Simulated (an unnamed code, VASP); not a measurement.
# Cross-check of WSeS between VASP and the unnamed code, part 2 of 3

Aim: how closely do two programs agree when they are given the same cell, functional and k mesh? The cell is taken from a series of runs on this material, whose earlier steps may have relaxed, scaled, displaced or heated it; both programs get it as it stands.

VASP 6.6.1 and the unnamed code.

So far: Set-up; the unnamed code: zone-centre phonons, PBEsol, pair 1.

## Step 3: VASP: zone-centre phonons, PBEsol, pair 1

Level of this step: PBEsol, no spin polarisation; plane waves and PAW (W, S, Se) (VASP).

The same cell, functional and mesh now go to VASP, with its own data sets.

Lines of VASP's logs that name or quote its potential files are left out.

INCAR

```
SYSTEM = WSeS
PREC = Accurate
ENCUT = 600
EDIFF = 1E-08
NELM = 120
ISMEAR = 0
SIGMA = 0.01
LREAL = .FALSE.
ALGO = Normal
GGA = PS
NBANDS = 15
LASPH = .TRUE.
LORBIT = 11
LWAVE = .FALSE.
LCHARG = .FALSE.
ISIF = 2
LDIPOL = .TRUE.
IDIPOL = 3
DIPOL = 0.5 0.5 0.328
LVHAR = .TRUE.
IBRION = 8
GGA_COMPAT = .FALSE.
EFERMI = MIDGAP
NELMDL = -8
KPAR = 2
```

POSCAR

```
WSeS
1.0
    3.1749262563      0.0000000000      0.0000000000
   -1.5874631281      2.7495667931      0.0000000000
    0.0000000000      0.0000000000     30.4000000000
W S Se
1 1 1
Direct
    0.3333333333      0.6666666667      0.3297503199
    0.6666666666      0.3333333334      0.3805867242
    0.6666666666      0.3333333334      0.2732155874
```

KPOINTS

```
Automatic mesh
0
Gamma
12 12 1
0 0 0
```

Potentials, in the order of the species: W, S and Se (PBE family, release 64).

Command:

```console
$ mpirun -np 2 vasp_std
```

Numbers of over 12 decimals in the logs are rounded to 6 here.

Output:

```text
[banner, memory and clock lines left out]
running    2 mpi-ranks, on    1 nodes
 distrk:  each k-point on    1 cores,    2 groups
 distr:  one band on    1 cores,    1 groups

 POSCAR found type information on POSCAR W S Se
 POSCAR found :  3 types and       3 ions
|                                                                             |
|               ----> ADVICE to this user running VASP <----                  |
|                                                                             |
|     You enforced a specific xc type in the INCAR file but a different       |
|     [... a line on the potential file left out ...]
|     I HOPE YOU KNOW WHAT YOU ARE DOING!                                     |
|                                                                             |

 LDA part: xc-table for (Slater+PW92), standard interpolation
 POSCAR, INCAR and KPOINTS ok, starting setup
 FFT: planning ... GRIDC
 FFT: planning ... GRID_SOFT
 FFT: planning ... GRID
 WAVECAR not read
 entering main loop
       N       E                     dE             d eps       ncg     rms          rms(c)
DAV:   1     0.144922985478E+03    0.14492E+03   -0.60309E+03   570   0.943E+02
DAV:   2    -0.717859632268E+01   -0.15210E+03   -0.14180E+03   990   0.164E+02
DAV:   3    -0.250606630650E+02   -0.17882E+02   -0.17740E+02   815   0.718E+01
DAV:   4    -0.254358582566E+02   -0.37520E+00   -0.37265E+00   774   0.130E+01
DAV:   5    -0.254446877595E+02   -0.88295E-02   -0.88262E-02   768   0.189E+00
DAV:   6    -0.254450388327E+02   -0.35107E-03   -0.35106E-03   828   0.379E-01
DAV:   7    -0.254450479813E+02   -0.91486E-05   -0.91485E-05   803   0.584E-02
DAV:   8    -0.254450484771E+02   -0.49584E-06   -0.49579E-06   837   0.131E-02    0.266E+01
DAV:   9    -0.244944624365E+02    0.95059E+00   -0.23393E+00   904   0.115E+01    0.114E+01
DAV:  10    -0.243487411065E+02    0.14572E+00   -0.11214E+00   731   0.795E+00    0.545E+00
DAV:  11    -0.242719090610E+02    0.76832E-01   -0.17110E-01   703   0.371E+00    0.810E-01
DAV:  12    -0.242707648376E+02    0.11442E-02   -0.30426E-02   794   0.120E+00    0.434E-01
DAV:  13    -0.242688836909E+02    0.18811E-02   -0.75837E-03   759   0.626E-01    0.142E-01
DAV:  14    -0.242688486204E+02    0.35070E-04   -0.58208E-04   794   0.188E-01    0.833E-02
[...]
DAV:  25    -0.242694671808E+02   -0.41095E-05   -0.12011E-07   681   0.934E-04    0.383E-04
DAV:  26    -0.242694686817E+02   -0.15009E-05   -0.25812E-08   644   0.557E-04    0.211E-04
DAV:  27    -0.242694699997E+02   -0.13180E-05   -0.24568E-08   596   0.447E-04    0.146E-04
DAV:  28    -0.242694701129E+02   -0.11327E-06   -0.22469E-10   649   0.135E-04    0.589E-05
DAV:  29    -0.242694703454E+02   -0.23241E-06   -0.90737E-10   509   0.132E-04    0.659E-05
DAV:  30    -0.242694704101E+02   -0.64780E-07    0.31134E-10   593   0.674E-05    0.265E-05
DAV:  31    -0.242694704399E+02   -0.29790E-07    0.54242E-10   544   0.388E-05    0.136E-05
DAV:  32    -0.242694704473E+02   -0.73359E-08    0.63328E-10   586   0.210E-05
   1 F= -.24269470E+02 E0= -.24269470E+02  d E =0.000000E+00
 Linear response reoptimize wavefunctions to high precision
DAV:   1    -0.242694704497E+02   -0.24805E-08    0.64001E-10   537   0.130E-05
DAV:   2    -0.242694704496E+02    0.97316E-10    0.65436E-10   628   0.530E-06
 Linear response DOF=           6
 Linear response progress:
  Degree of freedom:   1/  6
       N       E                     dE             d eps       ncg     rms          rms(c)
RMM:   1    -0.114865509931E+00   -0.11487E+00   -0.10459E-01  4089   0.179E+00
RMM:   2    -0.110041014250E+00    0.48245E-02   -0.34052E-03  3492   0.367E-01    0.174E-01
RMM:   3    -0.109459631804E+00    0.58138E-03   -0.33433E-04  3546   0.989E-02    0.103E-01
RMM:   4    -0.109252210735E+00    0.20742E-03   -0.38823E-04  3453   0.118E-01    0.142E-02
RMM:   5    -0.109291373041E+00   -0.39162E-04   -0.60400E-06  3915   0.163E-02    0.321E-03
[...]
RMM:   4    -0.144837782896E+00    0.84945E-03   -0.10510E-03   938   0.154E-01    0.805E-02
RMM:   5    -0.144913181206E+00   -0.75398E-04   -0.38671E-04   945   0.972E-02    0.409E-02
RMM:   6    -0.145014796406E+00   -0.10162E-03   -0.33936E-05  1012   0.285E-02    0.251E-02
[... 8 lines left out ...]
RMM:  15    -0.145207670217E+00    0.72564E-06   -0.14001E-07  1117   0.366E-04    0.642E-05
RMM:  16    -0.145206666135E+00    0.10041E-05   -0.32676E-07  1083   0.180E-04    0.211E-05
RMM:  17    -0.145205701768E+00    0.96437E-06   -0.29360E-07  1101   0.126E-04    0.145E-05
[...]
RMM:   8    -0.928344160669E-01    0.15534E-05    0.54286E-07  4116   0.371E-04    0.145E-04
RMM:   9    -0.928338070296E-01    0.60904E-06   -0.30131E-08  4119   0.147E-04    0.758E-05
RMM:  10    -0.928337612555E-01    0.45774E-07    0.53098E-09  4157   0.923E-05    0.842E-06
RMM:  11    -0.928337833632E-01   -0.22108E-07   -0.32003E-08  4194   0.780E-05    0.430E-06
RMM:  12    -0.928337912111E-01   -0.78479E-08    0.59481E-08  4130   0.760E-05    0.117E-06
 first order change of Fermi-energy   0.10582E-03
 force on displaced ion       2 direction 1 : -10.788  -0.000   0.000
 Linear response progress:
  Degree of freedom:   4/  6
       N       E                     dE             d eps       ncg     rms          rms(c)
RMM:   1    -0.200766910328E+00   -0.20077E+00   -0.20120E-01  1588   0.245E+00
RMM:   2    -0.153723918932E+00    0.47043E-01   -0.12830E-02   972   0.775E-01    0.403E-01
RMM:   3    -0.148880125032E+00    0.48438E-02   -0.15669E-02  1021   0.468E-01    0.325E-01
[... 5 lines left out ...]
RMM:   9    -0.148356428016E+00   -0.64122E-04   -0.19128E-06   977   0.485E-03    0.126E-03
RMM:  10    -0.148414547489E+00   -0.58119E-04   -0.13118E-06  1017   0.367E-03    0.646E-04
RMM:  11    -0.148434445467E+00   -0.19898E-04   -0.48986E-07  1047   0.222E-03    0.325E-04
RMM:  12    -0.148437715526E+00   -0.32701E-05   -0.39306E-07  1054   0.131E-03    0.180E-04
RMM:  13    -0.148444282638E+00   -0.65671E-05    0.42691E-07  1061   0.112E-03    0.104E-04
RMM:  14    -0.148442093655E+00    0.21890E-05   -0.10397E-08  1096   0.546E-04    0.607E-05
[...]
RMM:  19    -0.148438830859E+00    0.10568E-06   -0.39164E-08  1016   0.561E-05    0.370E-06
RMM:  20    -0.148438795147E+00    0.35711E-07   -0.21442E-08  1002   0.525E-05    0.105E-06
RMM:  21    -0.148438837322E+00   -0.42175E-07   -0.71246E-08   983   0.501E-05    0.133E-06
RMM:  22    -0.148438882234E+00   -0.44912E-07    0.22551E-08   963   0.482E-05    0.109E-06
RMM:  23    -0.148438936513E+00   -0.54279E-07   -0.73225E-09   927   0.479E-05    0.737E-07
RMM:  24    -0.148438981450E+00   -0.44937E-07   -0.32770E-09   936   0.477E-05    0.430E-07
RMM:  25    -0.148438997840E+00   -0.16389E-07    0.58269E-10   898   0.475E-05    0.155E-07
RMM:  26    -0.148439005660E+00   -0.78203E-08    0.54133E-10   873   0.474E-05    0.127E-07
 first order change of Fermi-energy  -0.20036E+00
 force on displaced ion       2 direction 3 :   0.000  -0.000 -20.108
 Linear response progress:
  Degree of freedom:   5/  6
       N       E                     dE             d eps       ncg     rms          rms(c)
RMM:   1    -0.689204439164E-01   -0.68920E-01    0.33296E-02  5300   0.147E+00
RMM:   2    -0.680124481525E-01    0.90800E-03   -0.17397E-03  3646   0.288E-01    0.929E-02
RMM:   3    -0.681088791731E-01   -0.96431E-04   -0.66952E-05  3751   0.445E-02    0.559E-02
RMM:   4    -0.682661622295E-01   -0.15728E-03   -0.29230E-05  3821   0.315E-02    0.669E-03
RMM:   5    -0.682317828969E-01    0.34379E-04   -0.88324E-07  3910   0.639E-03    0.198E-03
RMM:   6    -0.682218287221E-01    0.99542E-05    0.26412E-08  4062   0.176E-03    0.522E-04
RMM:   7    -0.682251489298E-01   -0.33202E-05    0.64775E-08  3922   0.733E-04    0.159E-04
RMM:   8    -0.682247100256E-01    0.43890E-06    0.25021E-07  4144   0.184E-04    0.289E-05
RMM:   9    -0.682245228106E-01    0.18721E-06    0.15907E-08  4137   0.825E-05    0.134E-05
RMM:  10    -0.682244076635E-01    0.11515E-06    0.41488E-08  4026   0.670E-05    0.349E-06
RMM:  11    -0.682243992246E-01    0.84389E-08    0.57366E-09  4163   0.578E-05    0.242E-06
 first order change of Fermi-energy   0.56427E-04
 force on displaced ion       3 direction 1 :  -9.350  -0.000  -0.000
 Linear response progress:
  Degree of freedom:   6/  6
       N       E                     dE             d eps       ncg     rms          rms(c)
RMM:   1    -0.150645574030E+00   -0.15065E+00    0.73100E-02  1610   0.203E+00
RMM:   2    -0.130292988592E+00    0.20353E-01   -0.13437E-02   990   0.711E-01    0.337E-01
RMM:   3    -0.125678366037E+00    0.46146E-02   -0.15135E-02  1022   0.438E-01    0.247E-01
RMM:   4    -0.124565303485E+00    0.11131E-02   -0.10484E-03   930   0.156E-01    0.165E-01
RMM:   5    -0.124779197503E+00   -0.21389E-03   -0.55927E-04   974   0.106E-01    0.463E-02
RMM:   6    -0.124812705907E+00   -0.33508E-04   -0.65096E-05   986   0.396E-02    0.244E-02
RMM:   7    -0.124978122182E+00   -0.16542E-03   -0.12875E-05   965   0.187E-02    0.598E-03
RMM:   8    -0.124993005642E+00   -0.14883E-04   -0.79932E-07   994   0.406E-03    0.350E-03
RMM:   9    -0.125074032735E+00   -0.81027E-04   -0.26546E-06   982   0.578E-03    0.150E-03
RMM:  10    -0.125129428211E+00   -0.55395E-04   -0.14749E-06  1018   0.389E-03    0.760E-04
RMM:  11    -0.125161349822E+00   -0.31922E-04   -0.96259E-07  1056   0.285E-03    0.365E-04
RMM:  12    -0.125164877429E+00   -0.35276E-05   -0.13298E-06  1087   0.161E-03    0.261E-04
RMM:  13    -0.125171155586E+00   -0.62782E-05   -0.12692E-06  1083   0.975E-04    0.136E-04
RMM:  14    -0.125170261563E+00    0.89402E-06   -0.17438E-06  1103   0.742E-04    0.793E-05
[...]
RMM:  20    -0.125166078686E+00    0.72749E-07   -0.32836E-08  1046   0.576E-05    0.316E-06
RMM:  21    -0.125166131279E+00   -0.52593E-07   -0.54052E-08  1035   0.499E-05    0.158E-06
RMM:  22    -0.125166178312E+00   -0.47033E-07   -0.33775E-08   965   0.478E-05    0.115E-06
RMM:  23    -0.125166263077E+00   -0.84764E-07   -0.40281E-08   992   0.486E-05    0.116E-06
RMM:  24    -0.125166308880E+00   -0.45804E-07   -0.38616E-08   949   0.472E-05    0.687E-07
RMM:  25    -0.125166331950E+00   -0.23069E-07   -0.37205E-08   900   0.468E-05    0.385E-07
RMM:  26    -0.125166343837E+00   -0.11887E-07   -0.36682E-08   894   0.467E-05    0.233E-07
RMM:  27    -0.125166349934E+00   -0.60972E-08   -0.33644E-08   836   0.466E-05    0.765E-08
 first order change of Fermi-energy   0.26999E+00
 force on displaced ion       3 direction 3 :  -0.000  -0.000 -18.917
 Linear response finished
```

From OUTCAR (step 3):

```text
ion  position               nearest neighbor table
   1  0.333  0.667  0.330-   2 2.40   2 2.40   2 2.40   3 2.51   3 2.51   3 2.51
   2  0.667  0.333  0.381-   1 2.40   1 2.40   1 2.40
   3  0.667  0.333  0.273-   1 2.51   1 2.51   1 2.51

  LATTYP: Found a hexagonal cell.
 ALAT       =     3.1749262563
 C/A-ratio  =     9.5750255426

 Subroutine GETGRP returns: Found  6 space group operations
 (whereof  6 operations were pure point group operations)

The static configuration has the point symmetry C_3v.

 Found     19 irreducible k-points:

   k-points           NKPTS =     19   k-points in BZ     NKDIM =     19   number of bands    NBANDS=     15

   dimension x,y,z NGX =    28 NGY =   28 NGZ =  250
   dimension x,y,z NGXF=    56 NGYF=   56 NGZF=  500

   ENCUT  =  600.0 eV  44.10 Ry    6.64 a.u.   6.34  6.34 60.72*2*pi/ulx,y,z

   NELECT =      18.0000    total number of electrons

 k-points in reciprocal lattice and weights: Automatic mesh
   0.00000000  0.00000000  0.00000000       0.007
   0.08333333  0.00000000  0.00000000       0.042
   0.16666667  0.00000000  0.00000000       0.042
   0.25000000  0.00000000  0.00000000       0.042
   0.33333333  0.00000000  0.00000000       0.042
   0.41666667  0.00000000  0.00000000       0.042
   0.50000000  0.00000000  0.00000000       0.021
   0.08333333  0.08333333  0.00000000       0.042
   0.16666667  0.08333333  0.00000000       0.083
[...]
0.33333333  0.25000000  0.00000000       0.083
   0.33333333  0.33333333  0.00000000       0.014

 dipolmoment           0.000000      0.000000      0.033650 electrons x Angstroem

 average (electrostatic) potential at core
       1 -48.3538       2 -94.5258       3 -61.1678

  Total        0.8512890      0.8512890     -0.0494508      0.0000000      0.0000000     -0.0000000
  in kB        5.1394435      5.1394435     -0.2985467      0.0000000      0.0000000     -0.0000000
  external PRESSURE =       3.3267801 kB  Pullay stress =       0.0000000 kB

  energy-cutoff  :      600.00
  volume of cell :      265.38
      direct lattice vectors                 reciprocal lattice vectors
     3.174926256  0.000000000  0.000000000     0.314967945  0.181846828  0.000000000
    -1.587463128  2.749566793  0.000000000     0.000000000  0.363693656  0.000000000
     0.000000000  0.000000000 30.400000000     0.000000000  0.000000000  0.032894737

 POSITION                                       TOTAL-FORCE (eV/Angst)
 -----------------------------------------------------------------------------------
     -0.00000      1.83304     10.02441        -0.000000      0.000000      0.014009
      1.58746      0.91652     11.56984         0.000000     -0.000000     -0.020832
      1.58746      0.91652      8.30575        -0.000000      0.000000      0.006823
 -----------------------------------------------------------------------------------
    total drift:                                0.000000     -0.000000      0.000049

 Eigenvectors and eigenvalues of the dynamical matrix
 ----------------------------------------------------

   1 f  =   13.304006 THz    83.591538 2PiTHz  443.773888 cm-1    55.020925 meV
             X         Y         Z           dx          dy          dz
     -0.000000  1.833045 10.024410     0.000000    0.000000   -0.390802
      1.587463  0.916522 11.569836    -0.000000   -0.000000    0.913921
      1.587463  0.916522  8.305754    -0.000000   -0.000000    0.109649

   2 f  =   10.073834 THz    63.295768 2PiTHz  336.026946 cm-1    41.662013 meV
             X         Y         Z           dx          dy          dz
     -0.000000  1.833045 10.024410    -0.321103   -0.334046   -0.000000
      1.587463  0.916522 11.569836     0.605210    0.629604    0.000000
      1.587463  0.916522  8.305754     0.104241    0.108443    0.000000

   3 f  =   10.073834 THz    63.295768 2PiTHz  336.026946 cm-1    41.662013 meV
             X         Y         Z           dx          dy          dz
     -0.000000  1.833045 10.024410     0.334046   -0.321103    0.000000
      1.587463  0.916522 11.569836    -0.629604    0.605210   -0.000000
      1.587463  0.916522  8.305754    -0.108443    0.104241   -0.000000

   4 f  =    8.565617 THz    53.819360 2PiTHz  285.718234 cm-1    35.424530 meV
             X         Y         Z           dx          dy          dz
     -0.000000  1.833045 10.024410     0.000000   -0.000000    0.392833
      1.587463  0.916522 11.569836     0.000000   -0.000000    0.273325
      1.587463  0.916522  8.305754    -0.000000    0.000000   -0.878052

   5 f  =    6.127278 THz    38.498820 2PiTHz  204.383978 cm-1    25.340372 meV
             X         Y         Z           dx          dy          dz
     -0.000000  1.833045 10.024410     0.278717    0.289951    0.000000
      1.587463  0.916522 11.569836     0.248435    0.258448   -0.000000
      1.587463  0.916522  8.305754    -0.583824   -0.607354    0.000000

   6 f  =    6.127278 THz    38.498820 2PiTHz  204.383978 cm-1    25.340372 meV
             X         Y         Z           dx          dy          dz
     -0.000000  1.833045 10.024410    -0.289951    0.278717   -0.000000
      1.587463  0.916522 11.569836    -0.258448    0.248435   -0.000000
      1.587463  0.916522  8.305754     0.607354   -0.583824   -0.000000

   7 f/i=    0.001035 THz     0.006505 2PiTHz    0.034535 cm-1     0.004282 meV
             X         Y         Z           dx          dy          dz
     -0.000000  1.833045 10.024410    -0.009359   -0.789597   -0.000000
      1.587463  0.916522 11.569836    -0.003909   -0.329831   -0.000000
      1.587463  0.916522  8.305754    -0.006131   -0.517307   -0.000000

   8 f/i=    0.001035 THz     0.006505 2PiTHz    0.034535 cm-1     0.004282 meV
             X         Y         Z           dx          dy          dz
     -0.000000  1.833045 10.024410    -0.789597    0.009359    0.000000
      1.587463  0.916522 11.569836    -0.329831    0.003909    0.000000
      1.587463  0.916522  8.305754    -0.517307    0.006131    0.000000

   9 f/i=    0.807564 THz     5.074076 2PiTHz   26.937443 cm-1     3.339816 meV
             X         Y         Z           dx          dy          dz
     -0.000000  1.833045 10.024410     0.000000   -0.000000    0.832440
      1.587463  0.916522 11.569836     0.000000   -0.000000    0.300070
      1.587463  0.916522  8.305754     0.000000   -0.000000    0.465834

 ELASTIC MODULI CONTR FROM IONIC RELAXATION (kBar)
 Direction    XX          YY          ZZ          XY          YZ          ZX
 --------------------------------------------------------------------------------
 XX        -107.0982    -77.0016   -240.2252     -0.0000      5.2173      0.0000
 YY         -77.0016   -107.0982   -240.2252     -0.0000     -5.2173     -0.0000
 ZZ        -240.2252   -240.2252   -627.6282     -0.0000      0.0000      0.0000
 XY          -0.0000     -0.0000     -0.0000    -15.0483     -0.0000      4.7511
 YZ           5.2173     -5.2173      0.0000     -0.0000   -316.1171     -0.0000
 ZX           0.0000     -0.0000      0.0000      4.7511     -0.0000   -276.1183
 --------------------------------------------------------------------------------

 vacuum level on the upper side and lower side of the slab         2.629         1.931
```

This run has no spin polarisation, so a moment on W, if there is one, isn't seen. The gap is read on the k-mesh alone, so it is an upper bound where the band edges lie off the mesh. Energies printed during the response cycles are not total energies of the cell. The PAW data sets were made with PBE, which is usual practice but a small mismatch for other functionals. The data set W keeps the semicore shell frozen, which is cheaper and a little less accurate.

## Step 4: Comparison

Known differences besides the potentials themselves: fixed occupations in the unnamed code, narrow Gaussian smearing in VASP; the unnamed code cuts the interaction across the vacuum, VASP repeats the sheet with a dipole correction (LDIPOL); the data sets hold 36 valence electrons in the unnamed code (on its PAW soft_1 files) and 18 in VASP; the cutoff is 420 eV in the unnamed code and 600 eV in VASP; the unnamed code makes its cores anew for this functional, VASP keeps those of its PBE data sets. Total energies have different zeros and are not compared.

Both answers:

```csv
quantity,unnamed code,VASP,difference
frequency 1 of the sorted lists (cm⁻¹),0.0,-26.9,+26.9
```

That frequency is where the two lists differ most. Here are all the zone-centre modes by rising frequency (cm⁻¹; imaginary ones negative). Three are rigid translations and should lie at zero:

```csv
program,modes
unnamed code,"0.0, 0.0, 0.0, 203.5, 203.5, 281.7, 334.2, 334.2, 422.8"
VASP,"-26.9, 0.0, 0.0, 204.4, 204.4, 285.7, 336.0, 336.0, 443.8"
```

Not compared: the zone-centre modes one by one (VASP has an acoustic mode far from zero). Where the cell holds vacuum, a pressure given here is an average over it and none of the material.

## Correction: the dipole correction in a response run

The input of VASP's phonon run in step 3 combines linear response (IBRION = 8) with the dipole correction (LDIPOL). VASP doesn't warn of that, but in this version the combination can spoil the modes that move atoms along the normal. The modes show it: a free slab can be moved in any direction at no cost, so three of them must be zero, yet only two lie within 10 cm⁻¹ of zero.

The rerun leaves the dipole correction out. Changes to INCAR:

```diff
-LDIPOL = .TRUE.
-IDIPOL = 3
-DIPOL = 0.5 0.5 0.328
-LVHAR = .TRUE.
-KPAR = 2
+KPAR = 8
```

KPAR shares the k points among the ranks. The runs side by side:

| run | LDIPOL |
| --- | --- |
| first run | on |
| rerun | off |
| finite displacements | on |

The modes in cm⁻¹, with imaginary ones negative and each column sorted, so that a row need not be the same vibration throughout:

| no. | first run | rerun | finite displacements | unnamed code, unchanged |
| --- | --- | --- | --- | --- |
| 1 | -26.9 | 0.0 | 0.0 | 0.0 |
| 2 | 0.0 | 0.0 | 0.0 | 0.0 |
| 3 | 0.0 | 0.0 | 0.0 | 0.0 |
| 4 | 204.4 | 204.4 | 204.4 | 203.5 |
| 5 | 204.4 | 204.4 | 204.4 | 203.5 |
| 6 | 285.7 | 283.9 | 283.9 | 281.7 |
| 7 | 336.0 | 336.0 | 336.1 | 334.2 |
| 8 | 336.0 | 336.0 | 336.1 | 334.2 |
| 9 | 443.8 | 425.8 | 425.9 | 422.8 |

Finite displacements (IBRION = 6) are an independent check, and do work with the dipole correction. Row by row, the rerun and that check differ by at most 0.1 cm⁻¹. The first run was on 2 MPI ranks of Intel Xeon Platinum 8488C (Sapphire Rapids), shared host. The new runs used another build of VASP 6.6.1, on 8 MPI ranks of AMD EPYC (Zen 3) in a virtual machine, shared host.

Row by row, the first run and the rerun differ most at no. 1 (-26.9 against 0.0 cm⁻¹) and no. 9 (443.8 against 425.8 cm⁻¹). Row by row, the rerun and the unnamed code differ by at most 3.0 cm⁻¹. The new values replace the first ones. The other numbers above are still those of the first settings.

(Continued in part 3 of 3.)

[Lines on the potential files, build, host, timing and source positions are cut from VASP's logs without a mark.]

[Logs are printed without paths, hosts, clocks, repeated set-up lines and the standing remarks that a program may print on its own settings, such as how far it seeks lower states.]

[Hosts, paths, dates, database ids (printed as entryN), source tags and the programs' standing remarks are cut or masked in the printed files.]

[VASP runs that did not converge can be left out without a line of their own.]
